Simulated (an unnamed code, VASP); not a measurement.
# W2N in two plane-wave programs, part 2 of 2

Aim: how closely do two programs agree when they are given the same cell, functional and k mesh? The cell is taken from a series of runs on this material, whose earlier steps may have relaxed, scaled, displaced or heated it; both programs get it as it stands.

VASP 6.6.1 and the unnamed code.

So far: Set-up; VASP: zone-centre phonons, PBE.

### Step 3. The unnamed code: zone-centre phonons, PBE

Level of this step: the unnamed code beside VASP: Kohn-Sham DFT, plane waves, PBE (unnamed code).

The unnamed code runs on its PAW soft_1 files.

The same cell, functional, mesh and smearing now go to the unnamed code, which takes its cutoff from its data sets.

Contents of input.yaml:

```yaml
crystal:
  lattice:
    - [2.6962834156, 0.0, 0.0]
    - [-1.3481417078, 2.4072679729, 0.0]
    - [0.0, 0.0, 29.6237063742]
  atoms:
    - { symbol: "N", position: [0.0, 0.0, 0.3375674831] }
    - { symbol: W, position: [0.3304201584, 0.6608403168, 0.3875969496] }
    - { symbol: W, position: [0.6695798416, 0.3391596832, 0.2875380166] }
  periodic: [true, true, false]
kpoints:
  mp_grid: { grid: [18, 18, 1] }
hamiltonian:
  xc: pbe
  pseudopotentials: { kind: paw, paw: { folder: soft_1 } }
scf:
  occupations: { method: methfessel_paxton, width: 0.2 }
output:
  eigenvalues: true
phonons:
  method: dfpt
```

The run is started by

```console
dft run input.yaml --threads 4 --pin off --max-ram 16384MiB --backend cpu --events-out ev --progress --plain --runs-dir out
```

Numbers of over 12 decimals in the logs are rounded to 6 here.

Log:

```text
Warning: crystal.symmetry: narrowed to the stabiliser of the run's FFT grids — unitary ops 4 → 2. A phonons.method: dfpt run fills in the rows of the dynamical matrix that it does not solve by its symmetry operations, which is exact only for operations that map its FFT grids onto themselves: filled in by any other, the frequencies could depend on the order in which like atoms are typed, or, by more than the grids' own error, on where the crystal sits among the grids' points. Excluded: 2 operations. The run can therefore solve more perturbations, solve them on more k-points, or both, and cost more. [rest of the remark cut]
Engine: dft, aarch64-unknown-linux-gnu
Pseudopotentials: kind: paw
Pseudopotential: N, paw, valence charge 5, recommended cutoff 420 eV (normal), soft_1/N.paw
Pseudopotential: W, paw, valence charge 14, recommended cutoff 420 eV (normal), soft_1/W.paw
Functional definition: PBE
  parameter kappa = 0.804
  parameter beta = 0.066725
  exchange = pbe_x(kappa = kappa, mu = beta*pi^2/3)
  correlation = pbe_c(beta = beta)
Crystal: 3 atoms, lattice volume = 192.278 Å³
Basis set: ecut = 420 eV, 3779 PW (Γ), exchange–correlation on 40×40×400 points (8 copies of the dense FFT grid, shifted against one another)
Bands: 21, of which v1, the nominal top of the filled ones, is band 17 counted from 1 (16 counted from 0)
Symmetry: 4 space group operations
k-points: 91 of 324 (irreducible under 2 space group operations, time reversal used)
Non-local potential: N, projectors of the file, l = 0: 2, l = 1: 2, l = 2: 1
Non-local potential: W, projectors of the file, l = 0: 3, l = 1: 2, l = 2: 2, l = 3: 1
PAW form: soft (Blöchl's): semilocal exchange-correlation on the pseudo side does not see the compensation charge
PAW one-centre angular grid: N, 110 points (default); XC on 64 Gauss nodes
PAW one-centre angular grid: W, 590 points (default); XC on 64 Gauss nodes
Initial density: superposition of atomic densities (neutral atoms: chi_scale 0, normalization atom)
Initial wavefunctions: pseudopotential atomic-orbital guess
Functional: x = pbe(κ = 0.804, μ = 0.219515), c = pbe(β = 0.066725)
SCF iter   1: F=—  HF=-21154.744602 eV  |F-HF|=—  |Δ(HF+E_count)|=         —  Δρ=5.53e-2  dr2=7.88e0  ethr=3.10e-3  ⟨swp⟩=12.0  Hψ=16140  notcnv=0
preconditioner: auto → LDOS  [metal: Δε(μ)=0.003 eV  Ē_g=8.311 eV  σ=0.200 eV  W_gap=0.01  n_scr=18 (ndim 8)  ℏωp=11.0 eV  f_vac=0.736  D(μ)=2.48/eV (n_scr^D=14)  β→1.0]
SCF iter   2: F=—  HF=-21153.134629 eV  |F-HF|=—  |Δ(HF+E_count)|=    1.61e0  S|Δr|=    0.00e0  Δρ=2.26e-2  dr2=7.61e-1  ethr=3.10e-3  ⟨swp⟩=4.1  Hψ=6368  notcnv=0  defer=24
SCF iter   3: F=—  HF=-21152.916932 eV  |F-HF|=—  |Δ(HF+E_count)|=   2.18e-1  S|Δr|=    0.00e0  Δρ=4.37e-3  dr2=4.70e-2  ethr=2.31e-3  ⟨swp⟩=3.5  Hψ=5291  notcnv=0  defer=2
SCF iter   4: F=—  HF=-21152.913384 eV  |F-HF|=—  |Δ(HF+E_count)|=   3.55e-3  S|Δr|=    0.00e0  Δρ=1.43e-3  dr2=7.70e-3  ethr=1.42e-4  ⟨swp⟩=3.3  Hψ=4145  notcnv=0  defer=2
SCF iter   5: F=—  HF=-21152.912457 eV  |F-HF|=—  |Δ(HF+E_count)|=   9.27e-4  S|Δr|=    0.00e0  Δρ=4.54e-4  dr2=4.29e-4  ethr=2.33e-5  ⟨swp⟩=3.8  Hψ=4432  notcnv=0  defer=2
SCF iter   6: F=—  HF=-21152.912593 eV  |F-HF|=—  |Δ(HF+E_count)|=   1.36e-4  S|Δr|=    0.00e0  Δρ=1.32e-4  dr2=7.70e-5  ethr=1.30e-6  ⟨swp⟩=3.9  Hψ=4712  notcnv=0  defer=2
SCF iter   7: F=—  HF=-21152.912618 eV  |F-HF|=—  |Δ(HF+E_count)|=   2.51e-5  S|Δr|=    0.00e0  Δρ=3.55e-5  dr2=5.13e-6  ethr=2.33e-7  ⟨swp⟩=3.8  Hψ=3791  notcnv=0  defer=2
SCF iter   8: F=—  HF=-21152.912612 eV  |F-HF|=—  |Δ(HF+E_count)|=   6.00e-6  S|Δr|=    0.00e0  Δρ=8.40e-6  dr2=1.89e-7  ethr=1.55e-8  ⟨swp⟩=3.9  Hψ=4665  notcnv=0  defer=2
SCF iter   9: F=—  HF=-21152.912610 eV  |F-HF|=—  |Δ(HF+E_count)|=   1.95e-6  S|Δr|=    0.00e0  Δρ=1.40e-6  dr2=5.61e-9  ethr=5.74e-10  ⟨swp⟩=3.9  Hψ=4310  notcnv=0  defer=2
SCF iter  10: F=—  HF=-21152.912610 eV  |F-HF|=—  |Δ(HF+E_count)|=   2.28e-8  S|Δr|=    0.00e0  Δρ=3.68e-7  dr2=1.67e-10  ethr=1.70e-11  ⟨swp⟩=4.3  Hψ=4725  notcnv=0  defer=2
SCF iter  11: F=-21152.912610 eV  HF=-21152.912610 eV  |F-HF|=1.13e-10  |Δ(HF+E_count)|=   2.85e-9  S|Δr|=    0.00e0  Δρ=9.63e-8  dr2=9.34e-12  ethr=1.00e-12  ⟨swp⟩=14.5  Hψ=20037  notcnv=0
SCF 1 converged in 11 iterations: F = -21152.912610 eV  dr2 = 9.34e-12
  greatest PAW one-centre occupation: 0.999 electrons in one spin orbital (limit 2), on the W atom at site 2 (counted from 0), in its partial waves of l = 0
DFPT response loops at Γ: preconditioner auto → none (partly filled bands, converged f_vac=0.740); β = 0.50; Broyden in place of MSR1
SCF converged after 11 iterations
Stability not checked: this state was not tested for a lower state beside it, because cold or Methfessel-Paxton smearing, or corrected tetrahedra, fill the levels in a way that the test cannot read (fill_not_monotonic; see scf.lower_state_search)
Free energy (F): -21152.912610 eV
Harris-Foulkes:  -21152.912610 eV  (|F-HF|=1.13e-10)
Internal energy: -21152.913731 eV  (E = F + TS)
E sigma→0 (E₀):  -21152.912890 eV
Entropy (-TS):   0.001120 eV (0.373 meV/atom)
Fermi energy:    -5.348980 eV
--- Per-component energies (eV) ---
  E_band       = -1032.215434
  E_kinetic    = 972.554725
  E_local      = -88472.998549  (includes V_loc(G=0)·N_el)
  E_nonlocal   = -14.976134
  E_hartree    = 43681.713272
  E_xc         = -592.801704
  E_vxc        = -535.364309  (∫ρ·V_xc dr)
  E_paw        = -17283.666420  (= ΣΔE_a)
  E_vpaw       = -344.858748  (= ΣTr[D̂ρ^β])
  E_aug_tail   = 0.001142  (compensation charges beyond the density's cutoff)
  E_ewald      = 40557.259938
  E_smearing   = 0.001120  (= −TS)
  E_closure    = 0.000000  (closes the sum)
  Σ components = -21152.912610   (vs F -21152.912610, Δ=0.00e0)
--- Band table (eV; the first three rows and the last of 91) ---
  k-point 0: bands = [... 13 lower, -6.8096, -6.7332, -6.6894, -6.5815, -5.9463, -4.9402, -4.3347, -3.4618]
  k-point 1: bands = [... 13 lower, -7.2491, -6.6551, -6.6296, -6.4173, -5.8263, -5.0582, -4.3534, -3.2245]
  k-point 2: bands = [... 13 lower, -7.7898, -6.8296, -6.5648, -6.1744, -5.4710, -5.2093, -4.3338, -3.0596]
  k-point 90: bands = [... 13 lower, -7.4675, -7.1142, -6.6678, -5.2153, -4.1138, -3.6151, -2.3344, -1.7396]
--- Phonons (Γ-DFPT): 9 representative perturbations + reference, on 91 of 324 k-points (Σ response iterations 48) ---
  ASR residual: 6.817e-5 → 0.000e0 eV/Å²; symmetrization residual: 1.143e-5 eV/Å²
  The last average, over the group as it would stand without the narrowing to the FFT grids, took up to 4.003e-6 eV/Å² of the zone centre's force constants
  ASR residual per site (eV/Å²): 6.82e-5 5.67e-5 5.32e-5
  Γ frequencies (cm⁻¹): 0.00 0.00 0.00 82.82 90.86 157.68 320.72 336.43 556.19
  non-analytic LO–TO correction: not included (Born effective charges unavailable; polar crystals: no LO–TO splitting at Γ)
```

Run time: 2.2 min. Hardware: 4 threads of Arm Neoverse V1, shared host; peak memory 1.3 GiB.

### Step 4. Differences

Known differences besides the potentials themselves: the unnamed code cuts the interaction across the vacuum, VASP repeats the sheet with a dipole correction (LDIPOL); the data sets hold 33 valence electrons in the unnamed code (on its PAW soft_1 files) and 17 in VASP; the cutoff is 420 eV in the unnamed code and 600 eV in VASP. Total energies have different zeros and are not compared.

Compared:

```
                              quantity  unnamed  VASP  difference
frequency 1 of the sorted lists (cm⁻¹)     0.0  -43.2       +43.2
```

That frequency is where the two lists differ most. Here are all the zone-centre modes by rising frequency (cm⁻¹; imaginary ones negative). Three are rigid translations and should lie at zero:

```
program                                                     modes
 unnamed    0.0, 0.0, 0.0, 82.8, 90.9, 157.7, 320.7, 336.4, 556.2
   VASP  -43.2, -0.2, 0.0, 85.3, 92.7, 160.1, 334.0, 349.3, 518.7
```

Not compared: the zone-centre modes one by one (VASP has an acoustic mode far from zero). Where the cell holds vacuum, a pressure given here is an average over it and none of the material.

### Step 5. What the set-up changes

Further runs change the set-up of one program: the unnamed code's method, potentials or start, or VASP's data sets, cutoff or form of LDA. The table gives that difference for each run.

```
                               run  frequency 1 of the sorted lists (cm⁻¹)
                          as above                                      43
VASP with the data sets N and W_sv                                     510
```

### Step 6. Summary of results

- difference in frequency 1 of the sorted lists (zone-centre phonons, PBE): 43 cm⁻¹

In words: The difference in frequency 1 of the sorted lists is 43 cm⁻¹ (zone-centre phonons, PBE). The data sets hold unlike numbers of valence electrons (33 in the unnamed code and 17 in VASP), so part of the differences may come from the potentials. Zone-centre phonons, PBE, VASP with the data sets N and W_sv: the difference in frequency 1 of the sorted lists goes from 43 to 510 cm⁻¹. How closely two codes agree says nothing of how well the functional describes the real material.

### Correction: the dipole correction in a response run

The main run discussed here is shown in an earlier part, not in this one.

The input of VASP's phonon run of W2N at PBE with N + W combines linear response (IBRION = 8) with the dipole correction (LDIPOL). VASP doesn't warn of that, but in this version the combination can spoil the modes that move atoms along the normal. The modes show it: a free slab can be moved in any direction at no cost, so three of them must be zero, yet only two lie within 10 cm⁻¹ of zero.

The rerun leaves the dipole correction out. Changes to INCAR:

```diff
-LDIPOL = .TRUE.
-IDIPOL = 3
-DIPOL = 0.5 0.5 0.338
-LVHAR = .TRUE.
-KPAR = 2
+KPAR = 4
```

KPAR shares the k points among the ranks. Before and after:

| run | LDIPOL |
| --- | --- |
| first run | on |
| rerun | off |
| finite displacements | on |

The modes in cm⁻¹, with imaginary ones negative and each column sorted, so that a row need not be the same vibration throughout:

| no. | first run | rerun | finite displacements | unnamed code, unchanged |
| --- | --- | --- | --- | --- |
| 1 | -43.2 | -0.2 | -0.1 | 0.0 |
| 2 | -0.2 | 0.0 | 0.0 | 0.0 |
| 3 | 0.0 | 0.0 | 0.0 | 0.0 |
| 4 | 85.3 | 85.3 | 85.2 | 82.8 |
| 5 | 92.7 | 92.7 | 92.7 | 90.9 |
| 6 | 160.1 | 160.1 | 160.1 | 157.7 |
| 7 | 334.0 | 334.0 | 333.9 | 320.7 |
| 8 | 349.3 | 349.3 | 349.3 | 336.4 |
| 9 | 518.7 | 572.7 | 573.1 | 556.2 |

Finite displacements (IBRION = 6) are an independent check, and do work with the dipole correction. Row by row, the rerun and that check differ by at most 0.4 cm⁻¹. The first run was on 2 MPI ranks of Intel Xeon 6975P-C (Granite Rapids), shared host. The new runs used another build of VASP 6.6.1, on 4 MPI ranks of AMD EPYC (Zen 4) in a virtual machine, shared host.

The same test was made on these other runs of the study (modes are numbered from the lowest):

| run | quantity | first | rerun |
| --- | --- | --- | --- |
| PBE phonon run, N + W_sv | mode 1 (cm⁻¹) | -510.3 | -0.2 |
|  | mode 9 (cm⁻¹) | 509.8 | 562.9 |

The run with the data sets N and W_sv had the dipole correction on too, so the difference in frequency given for it above doesn't measure what the data sets change. Row by row, its rerun and the unnamed code differ by at most 6.8 cm⁻¹.

Row by row, the first run and the rerun differ most at no. 1 (-43.2 against -0.2 cm⁻¹) and no. 9 (518.7 against 572.7 cm⁻¹). Row by row, the rerun and the unnamed code differ most at no. 7 (334.0 against 320.7 cm⁻¹), no. 8 (349.3 against 336.4 cm⁻¹) and no. 9 (572.7 against 556.2 cm⁻¹). The new values replace the first ones. Whatever else rests on the first run is still printed as it gave it, and may be off too.

[Lines on the potential files, build, host, timing and source positions are cut from VASP's logs without a mark.]

[Logs are printed without paths, hosts, clocks, repeated set-up lines and the standing remarks that a program may print on its own settings, such as how far it seeks lower states.]

[Hosts, paths, dates, database ids (printed as entryN), source tags and the programs' standing remarks are cut or masked in the printed files.]

[VASP runs that did not converge can be left out without a line of their own.]
